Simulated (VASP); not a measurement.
Wanted: the native input for a VASP 6.6.1 run.

```yaml
Task: relaxation of cell and atoms
Functional: PBE
Potentials_or_basis: VASP PAW PBE potentials, release 64 (Al, C)
Cutoff: 600 eV
k_mesh: 4 × 4 × 4
Occupations: gaussian, width 0.1 eV
Spin: no spin polarisation
Dipole_correction: no
Further_INCAR_settings: ALGO = Normal; EDIFF = 1e-06; IBRION = 2; EDIFFG = -0.04; NSW = 90; ISIF = 3
```

The structure of Al3C4 lies in POSCAR:

```
Al3C4
1.0
    3.9112435800      0.0000000000      0.0000000000
    0.0000000000      3.9112435800      0.0000000000
    0.0000000000      0.0000000000      5.6853657000
Al C
3 4
Direct
    0.0000000000      0.0000000000      0.2387065300
    0.0000000000      0.0000000000      0.7612934700
    0.5000000000      0.5000000000      0.0000000000
    0.3176324500      0.3176324500      0.5000000000
    0.6823675500      0.6823675500      0.5000000000
    0.6823675500      0.3176324500      0.5000000000
    0.3176324500      0.6823675500      0.5000000000
```

The cell was built from a structure type or drawn by symmetry, and may not be a known phase.

These files were run (other wordings do the same):

INCAR

```
SYSTEM = Al3C4
PREC     = Accurate       ! precision mode
ENCUT    = 600            ! plane-wave cutoff, eV
EDIFF    = 1E-6           ! SCF threshold, eV
ISMEAR   = 0              ! smearing method
SIGMA    = 0.1            ! smearing width, eV
LREAL    = .False.        ! projectors in reciprocal space
LASPH    = .True.         ! aspherical terms in the spheres
NELM     = 80             ! most SCF steps
ALGO     = Normal         ! electronic algorithm
ISIF     = 3              ! what is computed and relaxed
LWAVE    = .False.        ! write WAVECAR
LCHARG   = .False.        ! write CHGCAR
GGA      = PE             ! functional
IBRION   = 2              ! ionic algorithm
NSW      = 90             ! ionic steps
EDIFFG   = -0.04          ! ionic threshold
```

KPOINTS

```
regular mesh
0
Gamma
  4 4 4
  0 0 0
```

Potentials or basis: VASP PAW PBE potentials, release 64 (Al, C).

Command:

```console
$ cat potpaw_PBE.64/Al/POTCAR potpaw_PBE.64/C/POTCAR > POTCAR
$ mpirun -np 1 vasp_std > vasp.out
```

Results of the run:

```json
{
  "Relaxed volume": "11.70 Å³/atom",
  "Relaxed cell": "a = 4.140 Å, b = 4.140 Å, c = 4.779 Å, α = 90.00°, β = 90.00°, γ = 90.00°",
  "Space group after relaxing (to 0.1 Å)": "P4/mmm (No. 123)",
  "Energy gained by relaxing": "190.1 meV/atom",
  "Ionic steps": "15",
  "Pressure after relaxing": "0.0 GPa",
  "Largest force after relaxing": "0.006 eV/Å"
}
```

Caveat: the k points lie up to 0.38 Å⁻¹ apart in the final cell; the highest band isn't always empty, so the run may have too few bands; a cell axis changed by over 15 % at a fixed basis, so the end point is rough.

Wall time 110 s on 1 thread of AMD EPYC 9R45 96-Core Processor (Zen 5), on a shared host, peak memory 0.19 GiB.

Refining the calculation:

There is a warning in the output of the VASP run above:

```
Your highest band is occupied at some k-points! Unless you are
performing a calculation for an insulator or semiconductor, without
unoccupied bands, you have included TOO FEW BANDS!! Please increase
the parameter NBANDS in file INCAR to ensure that the highest band
is unoccupied at all k-points. It is always recommended to include
a few unoccupied bands to accelerate the convergence of
molecular-dynamics runs (even for insulators or semiconductors),
since the presence of unoccupied bands improves wavefunction
prediction and helps to suppress 'band-crossings'.
```

With 16 bands the highest one wasn't always empty. A run without an empty band can't tell whether further states should be occupied, and if they should, its results are off.

So the calculation was run again with this line in the INCAR, all else as before:

```
NBANDS = 23
```

The warning no longer appears.

|  | first run | second run |
| --- | --- | --- |
| relaxed volume per atom (Å³) | 11.70 | 11.70 |
| relaxed length of the first cell vector (Å) | 4.140 | 4.140 |
| relaxed length of the third cell vector (Å) | 4.779 | 4.779 |

Here the values hardly move, which could only be known by checking.

Both runs used VASP 6.6.1, the later one in a build with local bug fixes. The second took 168 s on one core of an Intel Xeon 6975P-C, on a shared host.
